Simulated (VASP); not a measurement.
Input of a VASP 6.6.1 run:

The input INCAR:

```
PREC = Accurate ; ENCUT = 600
EDIFF = 1E-6 ; ISMEAR = 0
SIGMA = 0.1 ; LREAL = False
LASPH = True ; NELM = 120
ALGO = Normal ; ISIF = 2
LWAVE = False ; LCHARG = False
GGA = PE ; NBANDS = 33
GGA_COMPAT = False
```

File KPOINTS:

```
Automatic mesh
0
Gamma
  6 6 4
```

The input POSCAR:

```
MgO
1.0
    2.8213732800      0.0000000000      0.0000000000
    0.0000000000      3.1846777400      0.0000000000
    0.0000000000      0.0000000000      7.3582453500
Mg O
3 3
Direct
    0.5000000000      0.5000000000      0.1780484600
    0.5000000000      0.5000000000      0.8219515400
    0.0000000000      0.0000000000      0.5000000000
    0.5000000000      0.0000000000      0.3219515400
    0.0000000000      0.5000000000      0.0000000000
    0.5000000000      0.0000000000      0.6780484600
```

Potentials or basis: VASP PAW PBE potentials, release 64 (Mg_sv, O).

The run is started by

```bash
$ cat potpaw_PBE.64/Mg_sv/POTCAR potpaw_PBE.64/O/POTCAR > POTCAR
$ mpirun -np 1 vasp_std > vasp.out
```

(1) Estimate the largest force.

(2) What does it give for the band gap on the k mesh?

## Answers

(1) 1.024 eV/Å.

(2) 1.01 eV, indirect (least direct gap 1.47 eV).

Caveat: forces of over 1 eV/Å act on the atoms, so gaps and moduli don't describe the material at rest.

A second look at the settings:

A setting needs another look in the VASP run above. ENCUT = 600 eV leaves little margin over the default cutoff (ENMAX) of the Mg_sv potential. An incomplete basis shows most in the stress, where it acts as a false pressure (Pulay stress), and so also in a relaxed cell. The usual choice for stresses is about 1.3 times the largest ENMAX.

So the calculation was run again with this line in the INCAR, all else as before:

```
ENCUT = 650
```

|  | first run | second run |
| --- | --- | --- |
| pressure (GPa) | 19.43 | 19.05 |
| gap on the k mesh (eV) | 1.01 | 1.01 |
| largest force on an atom (eV/Å) | 1.024 | 1.028 |

With the change the pressure falls by 0.38 GPa. As far as this setting goes, the second run's values are the better ones. The other settings and the input cell are as before, and weren't tested.

Both runs used VASP 6.6.1, the later one in a build with local bug fixes that don't change this comparison. The second took 66 s on one core of an Intel Xeon 6975P-C, on a shared host.
